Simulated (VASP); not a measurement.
A run of VASP 6.6.1:

The input INCAR:

```
PREC = Accurate
ENCUT = 600
EDIFF = 1E-6
ISMEAR = 0
SIGMA = 0.01
LREAL = F
LASPH = T
NELM = 120
ALGO = Normal
ISIF = 2
LWAVE = F
LCHARG = T
LELF = T
LVHAR = T
NBANDS = 15
GGA_COMPAT = F
```

The input KPOINTS:

```
regular mesh
0
Gamma
  12 12 8
```

POSCAR

```
MgO
1.0
    2.9380209000      0.0000000000      0.0000000000
   -1.4690104500      2.5444007400      0.0000000000
    0.0000000000      0.0000000000      2.6796800000
Mg O
1 1
Direct
    0.0000000000      0.0000000000      0.0000000000
    0.3333333333      0.6666666667      0.5000000000
```

Potentials or basis: VASP PAW LDA potentials, release 64 (Mg_sv, O).

Run with:

```sh
$ cat potpaw_LDA.64/Mg_sv/POTCAR potpaw_LDA.64/O/POTCAR > POTCAR
$ mpirun -np 1 vasp_std > vasp.out
```

Hardware: 1 thread of Intel(R) Xeon(R) Platinum 8375C CPU @ 2.90GHz (Ice Lake), on a shared host.

**Question.** How long does it take, and how much memory?

**Answer.** Wall time 12 s on 1 thread of Intel(R) Xeon(R) Platinum 8375C CPU @ 2.90GHz (Ice Lake), on a shared host, peak memory 0.14 GiB. Counts: scf iterations 12, k points 95.

Refining the calculation:

There is a fault in the input of the VASP run above. ENCUT = 600 eV leaves little margin over the default cutoff (ENMAX) of the Mg_sv potential. An incomplete basis shows most in the stress, where it acts as a false pressure (Pulay stress), and so also in a relaxed cell. The usual choice for stresses is about 1.3 times the largest ENMAX.

So the calculation was run again with this line in the INCAR, all else as before:

```
ENCUT = 650
```

|  | first run | second run |
| --- | --- | --- |
| pressure (GPa) | -9.28 | -9.60 |

With the change the pressure falls by 0.32 GPa. As far as this setting goes, the second run's values are the better ones. The other settings and the input cell are as before, and weren't tested.

Both runs used VASP 6.6.1, the later one in a build with local bug fixes that don't change this comparison. The second took 9.5 s on one core of an Intel Xeon 6975P-C, on a shared host.
